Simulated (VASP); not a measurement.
A run of VASP 6.6.1 is set up as follows.

The input INCAR:

```
PREC = Accurate
ENCUT = 600
EDIFF = 1E-6
ISMEAR = -1
SIGMA = 0.02
LREAL = False
LASPH = True
NELM = 100
ALGO = Normal
ISIF = 3
LWAVE = False
LCHARG = False
LDIPOL = True
IDIPOL = 3
DIPOL = 0.5 0.5 0.500
GGA = PE
IBRION = 2
NSW = 80
EDIFFG = -0.005
```

Contents of KPOINTS:

```
Automatic mesh
0
Gamma
  6 6 1
```

POSCAR

```
TiTe2
1.0
    4.4512342400      0.0000000000      0.0000000000
   -2.2256171200      3.8548819300      0.0000000000
    0.0000000000      0.0000000000     18.0000000000
Ti Te
1 2
Direct
    0.0000000000      0.0000000000      0.5000000000
    0.3333333333      0.6666666667      0.6004836524
    0.6666666667      0.3333333333      0.3995163476
```

Potentials or basis: VASP PAW PBE potentials, release 64 (Ti_sv, Te).

The run is started by

```bash
$ cat potpaw_PBE.64/Ti_sv/POTCAR potpaw_PBE.64/Te/POTCAR > POTCAR
$ mpirun -np 1 vasp_std > vasp.out
```

Problem. Predict the relaxed cell.

Solution. a = 3.782 Å, b = 3.782 Å, c = 17.318 Å, α = 90.00°, β = 90.00°, γ = 120.00°.

Problem. What does it give for the space group after relaxing (to 0.1 Å)?

Solution. P-3m1 (No. 164).

Problem. Predict the band gap on the k mesh.

Solution. Zero (bands 12 and 13 overlap by 0.49 eV).

The path:
```tsv
step	energy change (eV)	largest force (eV/Å)	pressure (GPa)	volume (Å³)
1	0.0000	1.6311	-3.89	308.86
2	-1.5806	1.1477	1.41	209.89
3	-1.6323	0.5438	-0.03	221.02
4	-1.7128	0.3035	0.00	217.71
5	-1.7428	0.0326	0.06	214.15
6	-1.7428	0.0214	0.07	214.01
7	-1.7428	0.0326	-0.07	215.08
8	-1.7429	0.0018	0.00	214.47
```

Caveat: the volume moved by over 15 % at a fixed basis, so the end points are rough; the relaxation moved the vacuum too, so the length across it says nothing of the material; spin-orbit coupling is left out, which moves the levels of the heavy elements.

The PBE cell relaxation behind this (3 atoms in its input) needed 4.7 min on one MPI rank of Intel Xeon 6975P-C (Granite Rapids). The host was shared with other jobs.

Refining the calculation:

There is a fault in the input of the VASP run above. ISIF = 3 relaxes the whole cell, including the vector across the vacuum. That length has no physical value to relax to, so the relaxed volume means nothing, and if the vacuum shrinks the periodic images begin to interact. Only the in-plane vectors should relax.

The run was repeated with this line in the INCAR, and nothing else changed:

```
LATTICE_CONSTRAINTS = .TRUE. .TRUE. .FALSE.
```

|  | first run | second run |
| --- | --- | --- |
| length of the vector across the vacuum (Å) | 17.318 | 18.000 |
| relaxed length of the first cell vector (Å) | 3.782 | 3.782 |
| relaxed length of the second cell vector (Å) | 3.782 | 3.782 |

The first run's third vector and volume are artefacts of the relaxation. The in-plane vectors agree to 0.002 Å, so those stand.

Both runs used VASP 6.6.1, the later one in a build with local bug fixes that don't change this comparison. The second took 11 min on one core of an Intel Xeon Platinum 8375C, on a shared host.
